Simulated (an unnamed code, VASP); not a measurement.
**K14PbF16 in two plane-wave programs**

Aim: how closely do two programs agree when they are given the same cell, functional and k mesh? The cell is taken from a series of runs on this material, whose earlier steps may have relaxed, scaled, displaced or heated it; both programs get it as it stands.

Calculated with the unnamed code; plane waves, with VASP 6.6.1 beside it; PBE.

### Step 1. The structure

The cell holds 31 atoms: 1 Pb, 14 K and 16 F. Cell: a = 9.256 Å, b = 9.256 Å, c = 9.256 Å, α = 109.5°, β = 109.5°, γ = 109.5°. It derives from KF. Nearest the centre at fractional (0.125, 0.125, 0.250): F28 at 1.83 Å, F21 at 1.83 Å, Pb1 at 1.84 Å, F19 at 3.14 Å, F17 at 3.14 Å, K15 at 3.26 Å, K4 at 3.26 Å, K6 at 3.26 Å.

### Step 2. The unnamed code: G0W0 gap, PBE

The unnamed code runs on its PAW soft_1 files.

Quasiparticle shifts depend on high empty states and on the cores, so they are the hardest test of two PAW sets.

File input.yaml:

```yaml
crystal:
  lattice:
    - [-5.3437, 5.3437, 5.3437]
    - [5.3437, -5.3437, 5.3437]
    - [5.3437, 5.3437, -5.3437]
  atoms:
    - { symbol: Pb, position: [0.0035560095, 0.0035560095, 0.0071120189] }
    - { symbol: K, position: [0.4939182278, 0.4939182278, -0.0121635444] }
    - { symbol: K, position: [0.7479563323, 0.7479563323, 0.4959126646] }
    - { symbol: K, position: [0.2551618855, 0.5024820695, 0.2578277433] }
    - { symbol: K, position: [0.4905858818, 0.7376552659, 0.7425867026] }
    - { symbol: K, position: [0.7553456738, 0.0026658577, 0.2578277433] }
    - { symbol: K, position: [0.0049314367, 0.2520008208, 0.7425867026] }
    - { symbol: K, position: [0.4913287319, 0.0066613277, 0.4979900596] }
    - { symbol: K, position: [0.7491010154, 0.2521743102, 0.0012753256] }
    - { symbol: K, position: [0.0066613277, 0.4913287319, 0.4979900596] }
    - { symbol: K, position: [0.2521743102, 0.7491010154, 0.0012753256] }
    - { symbol: K, position: [0.7376552659, 0.4905858818, 0.7425867026] }
    - { symbol: K, position: [0.0026658577, 0.7553456738, 0.2578277433] }
    - { symbol: K, position: [0.2520008208, 0.0049314367, 0.7425867026] }
    - { symbol: K, position: [0.5024820695, 0.2551618855, 0.2578277433] }
    - { symbol: F, position: [0.514046211, 0.514046211, 0.5003854908] }
    - { symbol: F, position: [0.7655059831, 0.7655059831, 0.0014845237] }
    - { symbol: F, position: [-0.0136607202, -0.0136607202, 0.5003854908] }
    - { symbol: F, position: [0.2359785406, 0.2359785406, 0.0014845237] }
    - { symbol: F, position: [0.7654183044, 0.0008046309, 0.7662229352] }
    - { symbol: F, position: [-0.00947636, 0.2311067226, 0.2216303626] }
    - { symbol: F, position: [0.2498854683, 0.5133318364, 0.7632173046] }
    - { symbol: F, position: [0.4992408438, 0.7509535508, 0.2501943946] }
    - { symbol: F, position: [0.0009675349, 0.5009675349, 0.0019350698] }
    - { symbol: F, position: [0.249702536, 0.749702536, 0.499405072] }
    - { symbol: F, position: [0.5009675349, 0.0009675349, 0.0019350698] }
    - { symbol: F, position: [0.749702536, 0.249702536, 0.499405072] }
    - { symbol: F, position: [0.2311067226, -0.00947636, 0.2216303626] }
    - { symbol: F, position: [0.5133318364, 0.2498854683, 0.7632173046] }
    - { symbol: F, position: [0.7509535508, 0.4992408438, 0.2501943946] }
    - { symbol: F, position: [0.0008046309, 0.7654183044, 0.7662229352] }
kpoints:
  mp_grid: { grid: [2, 2, 2] }
hamiltonian:
  xc: pbe
  pseudopotentials: { kind: paw, paw: { folder: soft_1 } }
scf:
  occupations: { method: fixed }
gw:
  n_empty_bands: 286
  ecut_chi: 50
  qp_bands: [v5, c5]
  qp_kpoints: band_edges
  screening: { model: contour_deformation }
```

Launch:

```sh
dft run input.yaml --threads 4 --pin off --max-ram 17510MiB --backend cpu --events-out ev --progress --plain --runs-dir out
```

Numbers of over 12 decimals in the logs are rounded to 6 here.

The log of the run:

```text
Engine: dft, aarch64-unknown-linux-gnu
Pseudopotentials: kind: paw
Pseudopotential: Pb, paw, valence charge 14, recommended cutoff 420 eV (normal), soft_1/Pb.paw
Pseudopotential: K, paw, valence charge 9, recommended cutoff 420 eV (normal), soft_1/K.paw
Pseudopotential: F, paw, valence charge 7, recommended cutoff 420 eV (normal), soft_1/F.paw
Functional definition: PBE
  parameter kappa = 0.804
  parameter beta = 0.066725
  exchange = pbe_x(kappa = kappa, mu = beta*pi^2/3)
  correlation = pbe_c(beta = beta)
Crystal: 31 atoms, lattice volume = 610.360 Å³
Basis set: ecut = 420 eV, 11993 PW (Γ)
Bands: 157, of which v1, the nominal top of the filled ones, is band 126 counted from 1 (125 counted from 0)
Symmetry: 4 space group operations
Space group: Fmm2 (ITA 42), of the structure as read, at distance tolerance 8.5e-5 Å
k-points: 5 of 8
Non-local potential: Pb, projectors of the file, l = 0: 2, l = 1: 2, l = 2: 2, l = 3: 1
Non-local potential: K, projectors of the file, l = 0: 3, l = 1: 2, l = 2: 2
Non-local potential: F, projectors of the file, l = 0: 2, l = 1: 2, l = 2: 1
PAW form: soft (Blöchl's): semilocal exchange-correlation on the pseudo side does not see the compensation charge
PAW one-centre angular grid: Pb, 590 points (default); XC on 64 Gauss nodes
PAW one-centre angular grid: K, 110 points (default); XC on 64 Gauss nodes
PAW one-centre angular grid: F, 110 points (default); XC on 64 Gauss nodes
Initial density: superposition of atomic densities (chi_scale 0.1, normalization cell, long waves kept (reshape's long-wave potential 0.32 eV rms))
Initial wavefunctions: pseudopotential atomic-orbital guess
Functional: x = pbe(κ = 0.804, μ = 0.219515), c = pbe(β = 0.066725)
SCF iter   1: F=—  HF=-46457.050283 eV  |F-HF|=—  |Δ(HF+E_count)|=         —  Δρ=1.84e-1  dr2=1.95e2  ethr=3.10e-3  ⟨swp⟩=5.0  Hψ=2529  notcnv=0  defer=128
preconditioner: auto → Resta (q_TF=auto, 2.354 Å⁻¹)  ε∞=3.3  [insulator: Δε(μ)=1.217 eV  Ē_g=14.923 eV  n_scr=140 (ndim 8)  ℏωp=22.5 eV  f_vac=0.024  ε∞_Penn≈3.3]
SCF iter   2: F=—  HF=-46418.606136 eV  |F-HF|=—  |Δ(HF+E_count)|=    3.84e1  Δρ=9.38e-2  dr2=3.24e1  ethr=3.10e-3  ⟨swp⟩=4.0  Hψ=1987  notcnv=0  defer=137
SCF iter   3: F=—  HF=-46410.804470 eV  |F-HF|=—  |Δ(HF+E_count)|=    7.80e0  Δρ=2.22e-2  dr2=4.34e0  ethr=3.10e-3  ⟨swp⟩=3.0  Hψ=1499  notcnv=0  defer=138
SCF iter   4: F=—  HF=-46409.905036 eV  |F-HF|=—  |Δ(HF+E_count)|=   8.99e-1  Δρ=8.82e-3  dr2=5.67e-1  ethr=1.72e-3  ⟨swp⟩=4.6  Hψ=1566  notcnv=0  defer=140
SCF iter   5: F=—  HF=-46409.869145 eV  |F-HF|=—  |Δ(HF+E_count)|=   3.59e-2  Δρ=2.70e-3  dr2=3.77e-2  ethr=2.25e-4  ⟨swp⟩=4.4  Hψ=1503  notcnv=0  defer=143
SCF iter   6: F=—  HF=-46409.877329 eV  |F-HF|=—  |Δ(HF+E_count)|=   8.18e-3  Δρ=2.34e-3  dr2=2.17e-2  ethr=1.49e-5  ⟨swp⟩=3.6  Hψ=1228  notcnv=0  defer=145
SCF iter   7: F=—  HF=-46409.873504 eV  |F-HF|=—  |Δ(HF+E_count)|=   3.83e-3  Δρ=4.85e-4  dr2=1.48e-3  ethr=8.62e-6  ⟨swp⟩=3.2  Hψ=1222  notcnv=0  defer=145
SCF iter   8: F=—  HF=-46409.874331 eV  |F-HF|=—  |Δ(HF+E_count)|=   8.27e-4  Δρ=1.64e-4  dr2=1.68e-4  ethr=5.88e-7  ⟨swp⟩=2.0  Hψ=1313  notcnv=0  defer=145
SCF iter   9: F=—  HF=-46409.874398 eV  |F-HF|=—  |Δ(HF+E_count)|=   6.67e-5  Δρ=1.38e-4  dr2=7.45e-5  ethr=6.68e-8  ⟨swp⟩=2.0  Hψ=1197  notcnv=0  defer=145
SCF iter  10: F=—  HF=-46409.874389 eV  |F-HF|=—  |Δ(HF+E_count)|=   9.00e-6  Δρ=1.79e-5  dr2=3.44e-6  ethr=2.96e-8  ⟨swp⟩=2.0  Hψ=1272  notcnv=0  defer=135
SCF iter  11: F=—  HF=-46409.874391 eV  |F-HF|=—  |Δ(HF+E_count)|=   2.00e-6  Δρ=6.70e-6  dr2=3.94e-7  ethr=1.36e-9  ⟨swp⟩=2.0  Hψ=937  notcnv=0  defer=135
SCF iter  12: F=—  HF=-46409.874391 eV  |F-HF|=—  |Δ(HF+E_count)|=   1.25e-7  Δρ=6.56e-6  dr2=1.62e-7  ethr=3.97e-11  ⟨swp⟩=16.2  Hψ=4955  notcnv=0
SCF iter  13: F=-46409.874391 eV  HF=-46409.874391 eV  |F-HF|=5.25e-9  |Δ(HF+E_count)|=   2.43e-8  Δρ=1.89e-6  dr2=1.51e-8  ethr=3.97e-11  ⟨swp⟩=3.0  Hψ=1605  notcnv=0
SCF 1 converged in 13 iterations: F = -46409.874391 eV  dr2 = 1.51e-8
  greatest PAW one-centre occupation: 0.988 electrons in one spin orbital (limit 2), on the K atom at site 10 (counted from 0), in its partial waves of l = 0
NSCF: frozen V_eff on 5 k-points
G₀W₀ screening: q 1/5
[... further progress lines ...]
NSCF: frozen V_eff on 1 k-points
SCF converged after 13 iterations
Free energy (F): -46409.874391 eV
Harris-Foulkes:  -46409.874391 eV  (|F-HF|=5.25e-9)
Internal energy: -46409.874391 eV  (E = F + TS)
E sigma→0 (E₀):  -46409.874391 eV
Fermi energy:    2.168323 eV
--- Per-component energies (eV) ---
  E_band       = -1988.391331
  E_kinetic    = 7042.741473
  E_local      = -18903.204620  (includes V_loc(G=0)·N_el)
  E_nonlocal   = 1874.324067
  E_hartree    = 6946.697505
  E_xc         = -3355.929932
  E_vxc        = -4061.200658  (∫ρ·V_xc dr)
  E_paw        = -24613.836566  (= ΣΔE_a)
  E_vpaw       = -1834.455593  (= ΣTr[D̂ρ^β])
[...]
k-point 2: bands = [... 122 lower, 1.5062, 1.5232, 1.6967, 2.1617, 7.5065, 7.7749, 7.9385, 8.8333, ... 27 higher]
  k-point 4: bands = [... 122 lower, 1.5181, 1.5236, 1.6789, 2.1020, 7.6780, 7.7715, 7.9190, 9.1636, ... 27 higher]
--- G₀W₀: contour deformation, 5 samples at zero and on the imaginary axis and 2 off it, 8 q-points, 286 empty bands' worth ---
  eigenvalues of the whole cell's RPA ε∞ on this k-mesh (on a slab, of 1 + 4πα/V) = 1.9536, 1.9618, 1.9751; static W/v taken at q = 0 is 0.509296
  gw.qp_kpoints: band_edges: 5 of 5 stored k-points solved, in 1 pass; an edge of the gap read off the rows below is read off those points alone
    ik  band        ε_KS         Σx   Σc(E_QP)       V_xc       Z   E_QP_lin       E_QP  E_QP is
     0   122      1.4869   -30.2580     5.3120   -22.5658  0.7921    -0.9812    -0.8933  root
     0   123      1.5433   -30.5435     5.3581   -22.8125  0.7913    -0.9166    -0.8296  root
     0   124      1.5436   -30.5312     5.3563   -22.8018  0.7913    -0.9167    -0.8296  root
     0   125      1.6817   -30.3680     5.3665   -22.5935  0.7913    -0.8176    -0.7263  root
     0   126      2.0726   -27.3788     3.6501   -22.1988  0.8078     0.5166     0.5428  root
     0   127      7.7667    -9.6847    -2.2949   -13.8293  0.8603     9.6432     9.6163  root
     0   128      7.7685    -5.1605    -2.6111    -9.0734  0.8890     9.0812     9.0703  root
     0   129      7.8614    -9.3931    -2.2781   -13.4876  0.8615     9.7039     9.6779  root
     0   130      8.0147    -9.7399    -2.2980   -13.8906  0.8608     9.8944     9.8674  root
     0   131      9.7060    -4.0929    -2.7089    -8.8944  0.8867    11.8329    11.7985  root
     1   122      1.4597   -30.5514     5.3908   -22.7994  0.7908    -0.9868    -0.9015  root
     1   123      1.4708   -30.2022     5.4152   -22.3744  0.7886    -1.0363    -0.9418  root
     1   124      1.4776   -30.4306     5.4074   -22.6182  0.7898    -1.0192    -0.9275  root
     1   125      1.6800   -30.3366     5.3615   -22.5655  0.7914    -0.8210    -0.7295  root
     1   126      2.1653   -27.9104     3.7283   -22.6582  0.8068     0.6154     0.6414  root
     1   127      7.5397    -8.0921    -2.3218   -12.0421  0.8706     9.1868     9.1679  root
     1   128      7.7386    -9.6105    -2.2914   -13.7336  0.8610     9.5965     9.5703  root
     1   129      7.9417    -9.3087    -2.3367   -13.4769  0.8630     9.7990     9.7731  root
     1   130      8.8369    -5.9710    -2.6319   -10.0562  0.8825    10.3053    10.2902  root
     1   131      9.0815    -6.7132    -2.5644   -10.9251  0.8742    10.7511    10.7289  root
     2   122      1.4549   -30.2789     5.3761   -22.4891  0.7906    -1.0507    -0.9587  root
     2   123      1.5062   -30.3610     5.3373   -22.6443  0.7915    -0.9611    -0.8732  root
     2   124      1.5232   -30.4288     5.3382   -22.7149  0.7916    -0.9399    -0.8525  root
     2   125      1.6967   -30.4652     5.3760   -22.6871  0.7911    -0.7962    -0.7055  root
[...]
4   124      1.5236   -30.4539     5.3495   -22.7280  0.7914    -0.9403    -0.8528  root
     4   125      1.6789   -30.3360     5.3626   -22.5639  0.7913    -0.8222    -0.7307  root
     4   126      2.1020   -27.6570     3.7058   -22.4170  0.8070     0.5413     0.5678  root
     4   127      7.6780    -9.3425    -2.3083   -13.4440  0.8628     9.4957     9.4712  root
     4   128      7.7715    -8.9847    -2.2796   -13.0159  0.8642     9.5465     9.5231  root
     4   129      7.9190    -9.3450    -2.3199   -13.4541  0.8634     9.7324     9.7081  root
     4   130      9.1636    -5.6511    -2.6975    -9.8590  0.8821    10.6914    10.6741  root
     4   131      9.1999    -5.4213    -2.6338    -9.5095  0.8832    10.6704    10.6544  root
```

The job ended after 4.2 min (4 threads of Arm Neoverse V1, shared host; peak memory 3.8 GiB).

Reading the cycles: dr2 is the Hartree energy of the density residual (eV), the measure of convergence; HF is the Harris–Foulkes estimate of the energy, which meets the free energy F at convergence.

### Step 3. VASP: G0W0 gap, PBE

The same cell, functional and mesh now go to VASP, with its own data sets.

Lines of VASP's logs that name or quote its potential files are left out.

The run reads the wave functions of an earlier VASP run, which isn't shown here.

File INCAR:

```
SYSTEM = K14PbF16
PREC = Accurate
ENCUT = 520
ISMEAR = 0
SIGMA = 0.01
LREAL = Auto
GGA = PE
NBANDS = 413
ALGO = EVGW0
NELMGW = 1
ENCUTGW = 50
NOMEGA = 64
PRECFOCK = Fast
NBANDSGW = 135
LWAVE = .FALSE.
LCHARG = .FALSE.
```

File POSCAR:

```
K14PbF16
1.0
   -5.3437000000      5.3437000000      5.3437000000
    5.3437000000     -5.3437000000      5.3437000000
    5.3437000000      5.3437000000     -5.3437000000
Pb K F
1 14 16
Direct
    0.0035560095      0.0035560095      0.0071120189
    0.4939182278      0.4939182278      0.9878364556
    0.7479563323      0.7479563323      0.4959126646
    0.2551618855      0.5024820695      0.2578277433
    0.4905858818      0.7376552659      0.7425867026
    0.7553456738      0.0026658577      0.2578277433
    0.0049314367      0.2520008208      0.7425867026
    0.4913287319      0.0066613277      0.4979900596
    0.7491010154      0.2521743102      0.0012753256
    0.0066613277      0.4913287319      0.4979900596
    0.2521743102      0.7491010154      0.0012753256
    0.7376552659      0.4905858818      0.7425867026
    0.0026658577      0.7553456738      0.2578277433
    0.2520008208      0.0049314367      0.7425867026
    0.5024820695      0.2551618855      0.2578277433
    0.5140462110      0.5140462110      0.5003854908
    0.7655059831      0.7655059831      0.0014845237
    0.9863392798      0.9863392798      0.5003854908
    0.2359785406      0.2359785406      0.0014845237
    0.7654183044      0.0008046309      0.7662229352
    0.9905236400      0.2311067226      0.2216303626
    0.2498854683      0.5133318364      0.7632173046
    0.4992408438      0.7509535508      0.2501943946
    0.0009675349      0.5009675349      0.0019350698
    0.2497025360      0.7497025360      0.4994050720
    0.5009675349      0.0009675349      0.0019350698
    0.7497025360      0.2497025360      0.4994050720
    0.2311067226      0.9905236400      0.2216303626
    0.5133318364      0.2498854683      0.7632173046
    0.7509535508      0.4992408438      0.2501943946
    0.0008046309      0.7654183044      0.7662229352
```

File KPOINTS:

```
Automatic mesh
0
Gamma
2 2 2
0 0 0
```

The projector-augmented-wave data sets are Pb_d_GW, K_sv_GW and F_GW (PBE family, release 64).

Launch:

```sh
export OMP_NUM_THREADS=3
mpirun -np 1 vasp_std
```

The log of the run:

```text
[banner, memory and clock lines left out]
running    1 mpi-ranks, on    1 nodes
[...]
Offloading initialized ...    1 GPUs detected
[...]
|                                                                             |
|           W    W    AA    RRRRR   N    N  II  N    N   GGGG   !!!           |
|           W    W   A  A   R    R  NN   N  II  NN   N  G    G  !!!           |
|           W    W  A    A  R    R  N N  N  II  N N  N  G       !!!           |
|           W WW W  AAAAAA  RRRRR   N  N N  II  N  N N  G  GGG   !            |
|           WW  WW  A    A  R   R   N   NN  II  N   NN  G    G                |
|           W    W  A    A  R    R  N    N  II  N    N   GGGG   !!!           |
|                                                                             |
|     The default for ENCUTGWSOFT is different in this version of VASP.       |
|     please manually set ENCUTGWSOFT =50 in the INCAR file.                  |
|                                                                             |

[...]
NQ=   1    0.0000    0.0000    0.0000,
|.........|.........|.........|.........|.........|.........|.........|.........
 performed       1138000 updates of chi_q(r,r)
[... 12 lines left out ...]
 total number of BLAS operations       9300.95 Gflops
NQ=   5    0.5000    0.5000    0.5000,
|.........|.........|.........|.........|.........|.........|.........|.........
 performed       6025000 updates of chi_q(r,r)
 total number of BLAS operations      11488.17 Gflops
 resolving degeneracies of screened two electron integrals

 calculate QP shifts <psi_nk| G(iteration)W_0 |psi_nk>: iteration 1
 entering main loop
[key lines of the parts left out:]
E-fermi :   2.7531
```

OUTCAR, selected parts (step 3):

```text
 QP shifts <psi_nk| G(iteration)W_0 |psi_nk>: iteration 1
 for sc-GW calculations column KS-energies equals QP-energies in previous step
 and V_xc(KS)=  KS-energies - (<T + V_ion + V_H > + <T+V_H+V_ion>^1  + <V_x>^1)
 k-point   1 :       0.0000    0.0000    0.0000
  band No.  KS-energies  QP-energies   sigma(KS)   V_xc(KS)     V^pw_x(r,r')   Z            occupation Imag(sigma)
    ...
    124      -0.5353      -3.3332     -24.9462     -21.5140     -29.2192       0.8152       2.0000       0.6040
    125      -0.5353      -3.3332     -24.9462     -21.5140     -29.2192       0.8152       2.0000       0.6040
    126      -0.3959      -3.2182     -24.7905     -21.3144     -29.0529       0.8119       2.0000       0.6063
    127      -0.0097      -2.0761     -22.2909     -19.7645     -25.2705       0.8179       2.0000       0.4283
    128       5.6784       7.2884      -9.7163     -11.5625      -7.8505       0.8720       0.0000      -0.2593
    129       5.6901       7.0754      -6.4615      -8.0099      -4.1291       0.8946       0.0000      -0.2569
    130       5.7740       7.3605      -9.4753     -11.2923      -7.6178       0.8731       0.0000      -0.2589
    131       5.9266       7.5455      -9.7907     -11.6480      -7.9190       0.8717       0.0000      -0.2594
    ...

[... 3 further parts left out ...]
[key lines of the parts left out:]
E-fermi :   2.7531
```

### Step 4. Comparison

Known differences besides the potentials themselves: fixed occupations in the unnamed code, narrow Gaussian smearing in VASP; the data sets hold 252 valence electrons in the unnamed code (on its PAW soft_1 files) and 254 in VASP; the cutoff is 420 eV in the unnamed code and 520 eV in VASP (PREC = Accurate, projectors in real space); VASP leaves aspherical gradient terms in its spheres out (LASPH is not set), the unnamed code keeps them; the unnamed code integrates over frequency by contour deformation, VASP on a grid of NOMEGA points; the unnamed code's G0W0 levels solve the quasiparticle equation, VASP's are linearised. Total energies have different zeros and are not compared.

The two programs side by side:

| quantity | unnamed code | VASP | difference |
| --- | --- | --- | --- |
| G0W0 gap on the mesh (eV) | 8.43 | 8.93 | -0.50 |
| Kohn-Sham gap under it (eV) | 5.34 | 5.34 | 0.00 |

### Step 5. Results

```yaml
difference_in_g0w0_gap_on_the_mesh_g0w0_gap_pbe: -0.50 eV
```

**Reading.** The difference in G0W0 gap on the mesh is -0.50 eV (G0W0 gap, PBE). The data sets hold unlike numbers of valence electrons (252 in the unnamed code and 254 in VASP), so part of the differences may come from the potentials. What causes the difference of the G0W0 gap, PBE pair stays open here. How closely two codes agree says nothing of how well the functional describes the real material.

### A fault in the set-up: too few frequencies

One setting of VASP's run of step 3 needs a second look, although the log doesn't warn of it: the frequency grid. NOMEGA = 64 has to cover frequencies up to 261 eV, and near 10 eV its points are 2.36 eV apart. Unless CSHIFT is set, fewer frequencies also mean a wider broadening of the response, and a wide broadening shifts the quasiparticle levels.

The cure is more frequencies, with the end of the grid's dense part (OMEGAMAX) set by hand. CSHIFT is fixed as well, or the broadening would change with every grid. After a fresh ground state and empty bands, the GW step runs with these changes:

```diff
-NBANDS = 413
+NBANDS = 414
-NOMEGA = 64
+NOMEGA = 384
+MAXMEM = 1400
+OMEGAMAX = 30
+CSHIFT = 0.2
```

MAXMEM only caps each rank's memory. NBANDS is rounded up to a multiple of the ranks. Started by `mpirun -np 23 vasp_std`, it gives these band edges in OUTCAR:

```text
 k-point   4 :       0.5000    0.5000    0.0000
  band No.  KS-energies  QP-energies   sigma(KS)   V_xc(KS)     V^pw_x(r,r')   Z            occupation Imag(sigma)
    ...
    127       0.0854      -1.7983     -22.5492     -20.2126     -25.7966       0.8062       2.0000       0.0366
    ...
 k-point   2 :       0.5000    0.0000    0.0000
  band No.  KS-energies  QP-energies   sigma(KS)   V_xc(KS)     V^pw_x(r,r')   Z            occupation Imag(sigma)
    ...
    128       5.4206       6.8085      -8.8925     -10.4940      -6.8022       0.8666       0.0000      -0.0216
```

All runs of the test:

| run | NOMEGA | OMEGAMAX (eV) | CSHIFT (eV) | spacing near 10 eV (eV) | gap (eV) |
| --- | --- | --- | --- | --- | --- |
| first run | 64 | default | default | 2.36 | 8.928 |
| the same again | 64 | default | default | 2.36 | 8.926 |
| test | 192 | 30 | 0.4 | 0.30 | 8.613 |
| test | 192 | 30 | 0.2 | 0.30 | 8.604 |
| rerun | 384 | 30 | 0.2 | 0.15 | 8.607 |

Doubling the grid from 192 to 384 points moves the gap by 3 meV. Halving the broadening from 0.4 to 0.2 eV moves it by 8 meV. So the frequency integration is now good to about 0.02 eV. Differences are taken before rounding. The first run was on 1 × NVIDIA H100 80GB HBM3 (shared with other runs) with 1 MPI rank × 3 threads of AMD EPYC 7R13 (Zen 3), shared host. The new runs used another build of VASP 6.6.1, on 23 MPI ranks of AMD EPYC (Zen 4) in a virtual machine, shared host.

The quasiparticle gap on this mesh is 8.61 eV, not 8.93 eV: the first grid put it 0.32 eV (4 %) too high. The GW correction to the starting gap is +3.27 eV in place of +3.59 eV. The smallest direct gap goes from 8.93 to 8.61 eV. Anything else that rests on VASP's first quasiparticle levels still carries the first grid's error. The reruns keep the bands, response cutoff and k mesh of the first, so they say nothing about convergence in those.

Beside the unnamed code, whose run is unchanged:

| quantity (eV) | unnamed code | VASP, first | VASP, rerun | difference, first | difference, rerun |
| --- | --- | --- | --- | --- | --- |
| G0W0 gap | 8.43 | 8.93 | 8.61 | -0.50 | -0.18 |

The two programs' G0W0 gaps were 0.50 eV apart, and now are 0.18 eV apart. Most of the first difference came from VASP's frequency grid.

[Lines on the potential files, build, host, timing and source positions are cut from VASP's logs without a mark.]

[Logs are printed without paths, hosts, clocks, repeated set-up lines and the standing remarks that a program may print on its own settings, such as how far it seeks lower states.]

[Hosts, paths, dates, database ids (printed as entryN), source tags and the programs' standing remarks are cut or masked in the printed files.]

[VASP runs that did not converge can be left out without a line of their own.]
